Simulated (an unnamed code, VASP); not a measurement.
# Te2Pt in two plane-wave programs, part 2 of 2

One calculation is typed for both programs; each brings its own data sets. How far apart do they land? The cell is taken from a series of runs on this material, whose earlier steps may have relaxed, scaled, displaced or heated it; both programs get it as it stands.

VASP 6.6.1 and the unnamed code.

So far: Set-up; VASP: zone-centre phonons, LDA, pair 1.

## (3) the unnamed code: zone-centre phonons, LDA, pair 1

Level of this step: the unnamed code beside VASP: Kohn-Sham DFT, plane waves, LDA (unnamed code).

The unnamed code runs on its PAW soft_1 files.

The same cell, functional (in two slightly different forms) and mesh now go to the unnamed code, which takes its cutoff from its data sets.

input.yaml

```yaml
crystal:
  lattice:
    - [3.8981241965, 0.0, 0.0]
    - [-1.9490620982, 3.3758745813, 0.0]
    - [0.0, 0.0, 30.424]
  atoms:
    - { symbol: Pt, position: [0.0, 0.0, 0.328687878] }
    - { symbol: Te, position: [0.3333333333, 0.6666666667, 0.3745554288] }
    - { symbol: Te, position: [0.6666666667, 0.3333333333, 0.2828203272] }
  periodic: [true, true, false]
kpoints:
  mp_grid: { grid: [9, 9, 1] }
hamiltonian:
  xc: lda
  pseudopotentials: { kind: paw, paw: { folder: soft_1 }, xc_functional: pbe }
scf:
  occupations: { method: fixed }
output:
  eigenvalues: true
phonons:
  method: dfpt
```

Started as:

```bash
$ dft run input.yaml --threads 4 --pin off --max-ram 16384MiB --backend cpu --events-out ev --progress --plain --runs-dir out
```

Numbers of over 12 decimals in the logs are rounded to 6 here.

The log of the run:

```text
Warning: crystal.symmetry: narrowed to the stabiliser of the run's FFT grids — unitary ops 12 → 6. A phonons.method: dfpt run fills in the rows of the dynamical matrix that it does not solve by its symmetry operations, which is exact only for operations that map its FFT grids onto themselves: filled in by any other, the frequencies could depend on the order in which like atoms are typed, or, by more than the grids' own error, on where the crystal sits among the grids' points. Excluded: 6 operations. The run can therefore solve more perturbations, solve them on more k-points, or both, and cost more. [rest of the remark cut]
Engine: dft, aarch64-unknown-linux-gnu
Pseudopotentials: kind: paw
Pseudopotential: Pt, paw, valence charge 18, recommended cutoff 420 eV (normal), soft_1/Pt.paw
Pseudopotential: Te, paw, valence charge 16, recommended cutoff 420 eV (normal), soft_1/Te.paw
Functional definition: SPW92
  exchange = slater_x
  correlation = pw_c
Crystal: 3 atoms, lattice volume = 400.367 Å³
Basis set: ecut = 420 eV, 7937 PW (Γ), exchange–correlation on 54×54×432 points (8 copies of the dense FFT grid, shifted against one another)
Bands: 30, of which v1, the nominal top of the filled ones, is band 25 counted from 1 (24 counted from 0)
Symmetry: 12 space group operations
k-points: 25 of 81 (irreducible under 2 space group operations, time reversal used)
Non-local potential: Pt, projectors of the file, l = 0: 3, l = 1: 2, l = 2: 2, l = 3: 1
Non-local potential: Te, projectors of the file, l = 0: 2, l = 1: 2, l = 2: 2, l = 3: 1
PAW form: soft (Blöchl's): semilocal exchange-correlation on the pseudo side does not see the compensation charge
PAW frozen core: Pt, regenerated for the run's functional, and the local potential with it (the file was generated under x = pbe(κ = 0.804, μ = 0.219515), c = pbe(β = 0.066725))
PAW frozen core: Te, regenerated for the run's functional, and the local potential with it (the file was generated under x = pbe(κ = 0.804, μ = 0.219515), c = pbe(β = 0.066725))
PAW one-centre angular grid: Pt, 590 points (default); XC on 64 Gauss nodes
PAW one-centre angular grid: Te, 590 points (default); XC on 64 Gauss nodes
Initial density: superposition of atomic densities (neutral atoms: chi_scale 0, normalization atom)
Initial wavefunctions: pseudopotential atomic-orbital guess
Functional: x = slater, c = lda
SCF iter   1: F=—  HF=-25902.242084 eV  |F-HF|=—  |Δ(HF+E_count)|=         —  Δρ=2.59e-2  dr2=2.45e0  ethr=3.10e-3  ⟨swp⟩=7.1  Hψ=3631  notcnv=0  defer=72
preconditioner: auto → Resta (q_TF=auto, 1.929 Å⁻¹)  ε∞=2.0  [insulator: Δε(μ)=0.999 eV  Ē_g=8.703 eV  n_scr=48 (ndim 8)  ℏωp=8.7 eV  f_vac=0.771  ε∞_Penn≈2.0  vacuum switching on, ρ_ref=5.5e-3 e/Å³]
SCF iter   2: F=—  HF=-25901.982624 eV  |F-HF|=—  |Δ(HF+E_count)|=   2.59e-1  Δρ=1.38e-2  dr2=1.67e0  ethr=3.10e-3  ⟨swp⟩=4.0  Hψ=1959  notcnv=0  defer=75
SCF iter   3: F=—  HF=-25901.684979 eV  |F-HF|=—  |Δ(HF+E_count)|=   2.98e-1  Δρ=6.80e-3  dr2=9.20e-2  ethr=3.10e-3  ⟨swp⟩=3.2  Hψ=1390  notcnv=0  defer=74
SCF iter   4: F=—  HF=-25901.658196 eV  |F-HF|=—  |Δ(HF+E_count)|=   2.68e-2  Δρ=1.16e-3  dr2=2.75e-3  ethr=1.84e-4  ⟨swp⟩=3.3  Hψ=1367  notcnv=0  defer=75
SCF iter   5: F=—  HF=-25901.657881 eV  |F-HF|=—  |Δ(HF+E_count)|=   3.16e-4  Δρ=2.45e-4  dr2=1.72e-4  ethr=5.51e-6  ⟨swp⟩=3.3  Hψ=1648  notcnv=0  defer=75
SCF iter   6: F=—  HF=-25901.657869 eV  |F-HF|=—  |Δ(HF+E_count)|=   1.18e-5  Δρ=5.92e-5  dr2=2.29e-5  ethr=3.45e-7  ⟨swp⟩=4.2  Hψ=1899  notcnv=0  defer=75
SCF iter   7: F=—  HF=-25901.657871 eV  |F-HF|=—  |Δ(HF+E_count)|=   2.09e-6  Δρ=9.84e-6  dr2=5.47e-7  ethr=4.57e-8  ⟨swp⟩=3.0  Hψ=1389  notcnv=0  defer=75
SCF iter   8: F=—  HF=-25901.657979 eV  |F-HF|=—  |Δ(HF+E_count)|=   1.08e-4  Δρ=1.90e-6  dr2=1.60e-8  ethr=1.09e-9  ⟨swp⟩=3.6  Hψ=1762  notcnv=0  defer=74
SCF iter   9: F=—  HF=-25901.657979 eV  |F-HF|=—  |Δ(HF+E_count)|=   4.17e-9  Δρ=4.86e-7  dr2=1.28e-9  ethr=3.19e-11  ⟨swp⟩=3.6  Hψ=1635  notcnv=0  defer=74
SCF iter  10: F=-25901.657979 eV  HF=-25901.657979 eV  |F-HF|=2.80e-10  |Δ(HF+E_count)|=   1.78e-9  Δρ=6.88e-8  dr2=2.50e-11  ethr=1.00e-12  ⟨swp⟩=28.2  Hψ=8998  notcnv=0
SCF 1 converged in 10 iterations: F = -25901.657979 eV  dr2 = 2.50e-11
  greatest PAW one-centre occupation: 1.000 electrons in one spin orbital (limit 2), on the Pt atom at site 0 (counted from 0), in its partial waves of l = 0
DFPT response loops at Γ: preconditioner auto → none (the input reference at scf.mixing.eps_inf says where Resta's filter doesn't serve); β = 0.50; Broyden in place of MSR1
SCF converged after 10 iterations
Free energy (F): -25901.657979 eV
Harris-Foulkes:  -25901.657979 eV  (|F-HF|=2.80e-10)
Internal energy: -25901.657979 eV  (E = F + TS)
E sigma→0 (E₀):  -25901.657979 eV
Fermi energy:    -4.805096 eV
--- Per-component energies (eV) ---
  E_band       = -1609.221176
  E_kinetic    = 946.887869
  E_local      = -111640.420464  (includes V_loc(G=0)·N_el)
  E_nonlocal   = 353.626818
  E_hartree    = 55165.349329
  E_xc         = -476.194052
  E_vxc        = -477.807144  (∫ρ·V_xc dr)
  E_paw        = -18245.262100  (= ΣΔE_a)
  E_vpaw       = -1122.208060  (= ΣTr[D̂ρ^β])
  E_aug_tail   = 0.001228  (compensation charges beyond the density's cutoff)
  E_ewald      = 47992.532199
  E_core_change = 1.821192  (= ΣΔE_core)
  E_smearing   = -0.000000  (= −TS)
  E_closure    = -0.000000  (closes the sum)
  Σ components = -25901.657979   (vs F -25901.657979, Δ=0.00e0)
--- Band table (eV; the first three rows and the last of 25) ---
  k-point 0: bands = [... 21 lower, -7.0113, -5.7846, -4.8051, -4.8051, -2.3300, -2.3300, -1.0274 (-1.0276°), -0.8343, ... 1 higher]
  k-point 1: bands = [... 21 lower, -7.2383, -5.5698, -5.2808, -4.9276, -3.2855, -2.5539, -0.6776 (-0.6781°), -0.4437, ... 1 higher]
  k-point 2: bands = [... 21 lower, -7.7380, -6.0385, -5.4058, -5.3889, -4.1717, -2.7774, -0.6894 (-0.6894°), -0.0855, ... 1 higher]
  k-point 24: bands = [... 21 lower, -7.9810, -7.1466, -6.8687, -5.7105, -4.2558, -3.2104, -0.2466, 0.2441, ... 1 higher]
  ° read free of the cell's end (the report's vacuum.weakly_bound_levels)
--- Phonons (Γ-DFPT): 6 representative perturbations + reference, on 25 of 81 k-points (Σ response iterations 25) ---
  ASR residual: 1.120e-4 → 0.000e0 eV/Å²; symmetrization residual: 5.674e-5 eV/Å²
  The last average, over the group as it would stand without the narrowing to the FFT grids, took up to 7.774e-6 eV/Å² of the zone centre's force constants
  ASR residual per site (eV/Å²): 1.12e-4 2.77e-5 4.28e-5
  Γ frequencies (cm⁻¹): 0.00 0.00 0.00 135.05 135.05 160.50 187.53 189.93 189.93
  non-analytic LO–TO correction: not included (Born effective charges unavailable; polar crystals: no LO–TO splitting at Γ)
```

It took 60 s on 4 threads of Arm Neoverse V2, shared host; peak memory 1.3 GiB.

## (4) Side by side

Known differences besides the potentials themselves: the two LDA forms differ slightly; fixed occupations in the unnamed code, narrow Gaussian smearing in VASP; the unnamed code cuts the interaction across the vacuum, VASP repeats the sheet with a dipole correction (LDIPOL); the data sets hold 50 valence electrons in the unnamed code (on its PAW soft_1 files) and 22 in VASP; the cutoff is 420 eV in the unnamed code and 500 eV in VASP; VASP's log shows a relativistic correction to its local exchange, the unnamed code's none. Total energies have different zeros and are not compared.

Compared:

```tsv
quantity	unnamed code	VASP	difference
optical mode 1 to 2 (cm⁻¹)	135.1	135.3	-0.19 %
optical mode 3 (cm⁻¹)	160.5	161.2	-0.47 %
optical mode 4 (cm⁻¹)	187.5	187.9	-0.21 %
optical mode 5 to 6 (cm⁻¹)	189.9	190.2	-0.13 %
```

Modes are paired by rising frequency, not by their patterns, so a pair may set unlike modes beside each other; they are those without the splitting of longitudinal modes. Where the cell holds vacuum, a pressure given here is an average over it and none of the material.

## (5) VASP: zone-centre phonons, LDA, pair 2

Second derivatives magnify differences that forces hide, and they need a tight electronic threshold.

INCAR

```
SYSTEM = Te2Pt
PREC = Accurate
ENCUT = 500
EDIFF = 1E-08
NELM = 120
ISMEAR = 0
SIGMA = 0.01
LREAL = .FALSE.
ALGO = Normal
GGA = CA
NBANDS = 17
LASPH = .TRUE.
LORBIT = 11
LWAVE = .FALSE.
LCHARG = .FALSE.
ISIF = 2
LDIPOL = .TRUE.
IDIPOL = 3
DIPOL = 0.5 0.5 0.329
LVHAR = .TRUE.
IBRION = 8
GGA_COMPAT = .FALSE.
EFERMI = MIDGAP
NELMDL = -8
KPAR = 2
```

POSCAR

```
Te2Pt
1.0
    3.8587492046      0.0000000000      0.0000000000
   -1.9293746023      3.4099743245      0.0000000000
    0.0000000000      0.0000000000     30.4240000000
Pt Te
1 2
Direct
    0.0000000000      0.0000000000      0.3286878780
    0.3310557011      0.6621114021      0.3745603937
    0.6689442989      0.3378885979      0.2828153623
```

KPOINTS

```
Automatic mesh
0
Gamma
9 9 1
0 0 0
```

PAW data sets: Pt and Te (LDA family, release 64).

Started as:

```bash
$ mpirun -np 2 vasp_std
```

The log of the run:

```text
[... set-up lines as in an earlier step ...]
 entering main loop
       N       E                     dE             d eps       ncg     rms          rms(c)
DAV:   1     0.162068830891E+03    0.16207E+03   -0.63076E+03   850   0.853E+02
DAV:   2     0.127201303504E+01   -0.16080E+03   -0.15194E+03  1407   0.150E+02
DAV:   3    -0.162303940286E+02   -0.17502E+02   -0.17219E+02  1119   0.616E+01
DAV:   4    -0.165453256624E+02   -0.31493E+00   -0.31470E+00  1281   0.983E+00
[...]
DAV:  30    -0.159526690160E+02   -0.14064E-07    0.29846E-10   944   0.436E-05    0.615E-05
DAV:  31    -0.159526690280E+02   -0.12057E-07    0.27659E-10   759   0.598E-05    0.428E-06
DAV:  32    -0.159526690320E+02   -0.39984E-08    0.34946E-10   845   0.160E-05
   1 F= -.15952669E+02 E0= -.15952669E+02  d E =0.000000E+00
 Linear response reoptimize wavefunctions to high precision
DAV:   1    -0.159526690342E+02   -0.22037E-08    0.33665E-10   840   0.937E-06
DAV:   2    -0.159526690342E+02   -0.13642E-10    0.34890E-10   791   0.241E-06
 Linear response DOF=           6
 Linear response progress:
[...]
RMM:   9    -0.422860555241E-01    0.17357E-06    0.42601E-08  1560   0.150E-04    0.844E-05
RMM:  10    -0.422860184752E-01    0.37049E-07    0.54602E-08  1548   0.536E-05    0.134E-05
RMM:  11    -0.422860254604E-01   -0.69852E-08    0.12935E-08  1564   0.216E-05    0.492E-06
 first order change of Fermi-energy  -0.48268E+00
 force on displaced ion       2 direction 2 :  -0.000  -7.877   0.074
 Linear response progress:
  Degree of freedom:   6/  6
       N       E                     dE             d eps       ncg     rms          rms(c)
RMM:   1    -0.846090333148E-01   -0.84609E-01    0.12282E-02  2411   0.122E+00
RMM:   2    -0.754931584128E-01    0.91159E-02   -0.37188E-03  1503   0.346E-01    0.241E-01
RMM:   3    -0.731425236348E-01    0.23506E-02   -0.15770E-02  1576   0.442E-01    0.221E-01
RMM:   4    -0.709046998199E-01    0.22378E-02   -0.17935E-03  1456   0.173E-01    0.979E-02
[...]
RMM:  25    -0.711333530327E-01   -0.24513E-07   -0.46196E-09  1088   0.238E-06    0.263E-07
RMM:  26    -0.711333655413E-01   -0.12509E-07   -0.18667E-09  1104   0.223E-06    0.217E-07
RMM:  27    -0.711333697897E-01   -0.42484E-08   -0.14807E-09  1004   0.204E-06    0.146E-07
 first order change of Fermi-energy   0.39176E-02
 force on displaced ion       2 direction 3 :   0.000   0.075  -9.810
 Linear response finished
```

Parts of OUTCAR (step 5):

```text
  Total        1.2880359      0.4619558      0.0922751      0.0000000     -0.0015417      0.0000000
  in kB        5.1549515      1.8488301      0.3693014      0.0000000     -0.0061704      0.0000000
  external PRESSURE =       2.4576944 kB  Pullay stress =       0.0000000 kB

 POSITION                                       TOTAL-FORCE (eV/Angst)
 -----------------------------------------------------------------------------------
      0.00000      0.00000     10.00000        -0.000000      0.000000      0.000000
      0.00000      2.25778     11.39563         0.000000     -0.000208      0.038378
      1.92937      1.15219      8.60437        -0.000000      0.000208     -0.038378
 -----------------------------------------------------------------------------------
    total drift:                                0.000001      0.000002     -0.000010

[... 2 further parts left out ...]
```

## (6) the unnamed code: zone-centre phonons, LDA, pair 2

The same cell, functional (in two slightly different forms) and mesh now go to the unnamed code, which takes its cutoff from its data sets.

The cell is taken from a series of runs on this material, whose earlier steps may have relaxed, scaled, displaced or heated it; both programs get it as it stands.

input.yaml, the sections that differ from step 3:

```yaml
crystal:
  lattice:
    - [3.8587492046, 0.0, 0.0]
    - [-1.9293746023, 3.4099743245, 0.0]
    - [0.0, 0.0, 30.424]
  atoms:
    - { symbol: Pt, position: [0.0, 0.0, 0.328687878] }
    - { symbol: Te, position: [0.3310557011, 0.6621114021, 0.3745603937] }
    - { symbol: Te, position: [0.6689442989, 0.3378885979, 0.2828153623] }
  periodic: [true, true, false]
# kpoints, hamiltonian, scf, output, phonons: as in step 3
```

Started as:

```bash
$ dft run input.yaml --threads 4 --pin off --max-ram 16384MiB --backend cpu --events-out ev --progress --plain --runs-dir out
```

The log of the run:

```text
[...]
Crystal: 3 atoms, lattice volume = 400.326 Å³
Basis set: ecut = 420 eV, 7913 PW (Γ), exchange–correlation on 54×54×432 points (8 copies of the dense FFT grid, shifted against one another)
Bands: 30, of which v1, the nominal top of the filled ones, is band 25 counted from 1 (24 counted from 0)
Symmetry: 4 space group operations
[...]
k-point 24: bands = [... 21 lower, -7.9155, -7.2006, -6.8554, -5.6875, -4.2787, -3.1663, -0.3159, 0.2354, ... 1 higher]
  ° read free of the cell's end (the report's vacuum.weakly_bound_levels)
[...]
ASR residual: 1.746e-4 → 0.000e0 eV/Å²; symmetrization residual: 6.322e-5 eV/Å²
[...]
ASR residual per site (eV/Å²): 1.75e-4 7.98e-5 9.45e-5
  Γ frequencies (cm⁻¹): 0.00 0.00 0.00 134.24 135.67 160.51 186.56 189.51 190.92
[...]
[key lines of the parts left out:]
SCF converged after 10 iterations
Free energy (F): -25901.653692 eV
Fermi energy:    -4.713858 eV
```

The job ended after 98 s (4 threads of Arm Neoverse V2, shared host; peak memory 1.3 GiB).

## (7) Side by side

What differs besides the data sets and the points named for the pairs above, as far as they apply: the data sets hold 50 valence electrons in the unnamed code (on its PAW soft_1 files) and 22 in VASP. Total energies have different zeros and are not compared.

Both answers:

```tsv
quantity	unnamed code	VASP	difference
optical mode 1 (cm⁻¹)	134.2	134.5	-0.20 %
optical mode 2 (cm⁻¹)	135.7	135.9	-0.19 %
optical mode 3 (cm⁻¹)	160.5	161.3	-0.49 %
optical mode 4 (cm⁻¹)	186.6	187.0	-0.22 %
optical mode 5 (cm⁻¹)	189.5	189.8	-0.17 %
optical mode 6 (cm⁻¹)	190.9	191.2	-0.13 %
```

Modes are paired by rising frequency, not by their patterns, so a pair may set unlike modes beside each other; they are those without the splitting of longitudinal modes. Where the cell holds vacuum, a pressure given here is an average over it and none of the material.

## (8) Summary of results

```json
{"r.m.s. difference of the optical zone-centre modes, each program's sorted by frequency (zone-centre phonons, LDA, pair 1)": "0.40 cm⁻¹", "r.m.s. difference of the optical zone-centre modes, each program's sorted by frequency (zone-centre phonons, LDA, pair 2)": "0.43 cm⁻¹"}
```

**Reading.** The r.m.s. difference of the optical zone-centre modes, each program's sorted by frequency is 0.40 cm⁻¹ (zone-centre phonons, LDA, pair 1). The data sets hold unlike numbers of valence electrons (50 in the unnamed code and 22 in VASP), so part of the differences may come from the potentials. Such differences can come from data sets, numerical settings and the points named under the comparisons, not from the functional's error against experiment.

## A check: the dipole correction in a response run

The input of VASP's phonon run in step 5 combines linear response (IBRION = 8) with the dipole correction (LDIPOL). VASP doesn't warn of that, but in this version the combination can spoil the modes that move atoms along the normal.

The rerun leaves the dipole correction out. Changes to INCAR:

```diff
-LDIPOL = .TRUE.
-IDIPOL = 3
-DIPOL = 0.5 0.5 0.329
-LVHAR = .TRUE.
-KPAR = 2
+KPAR = 4
```

KPAR shares the k points among the ranks. The runs of the test:

| run | LDIPOL |
| --- | --- |
| first run | on |
| rerun | off |
| finite displacements | on |

The modes in cm⁻¹, with imaginary ones negative and each column sorted, so that a row need not be the same vibration throughout:

| no. | first run | rerun | finite displacements | unnamed code, unchanged |
| --- | --- | --- | --- | --- |
| 1 | -2.8 | 0.0 | 0.0 | 0.0 |
| 2 | 0.0 | 0.0 | 0.0 | 0.0 |
| 3 | 0.0 | 0.0 | 0.0 | 0.0 |
| 4 | 134.5 | 134.5 | 134.5 | 134.2 |
| 5 | 135.9 | 135.9 | 135.9 | 135.7 |
| 6 | 161.3 | 161.2 | 161.2 | 160.5 |
| 7 | 187.0 | 187.0 | 187.0 | 186.6 |
| 8 | 189.8 | 189.9 | 189.9 | 189.5 |
| 9 | 191.2 | 191.2 | 191.2 | 190.9 |

Finite displacements (IBRION = 6) are an independent check, and do work with the dipole correction. Row by row, the rerun and that check differ by at most 0.1 cm⁻¹. The first run was on 2 MPI ranks of AMD EPYC 9R45 (Zen 5), shared host. The new runs used another build of VASP 6.6.1, on 4 MPI ranks of AMD EPYC (Zen 4) in a virtual machine, shared host.

Other runs of this study shared this setting, and were rerun too (modes are numbered from the lowest):

| run | quantity | first | rerun |
| --- | --- | --- | --- |
| LDA phonon run, first cell vector 3.898 Å | mode 1 (cm⁻¹) | -2.8 | 0.0 |
|  | mode 4 (cm⁻¹) | 135.3 | 135.3 |

Row by row, the first run and the rerun differ by at most 2.8 cm⁻¹. Row by row, the rerun and the unnamed code differ by at most 0.8 cm⁻¹. The other numbers above are still those of the first settings.

[Lines on the potential files, build, host, timing and source positions are cut from VASP's logs without a mark.]

[Logs are printed without paths, hosts, clocks, repeated set-up lines and the standing remarks that a program may print on its own settings, such as how far it seeks lower states.]

[Hosts, paths, dates, database ids (printed as entryN), source tags and the programs' standing remarks are cut or masked in the printed files.]

[VASP runs that did not converge can be left out without a line of their own.]
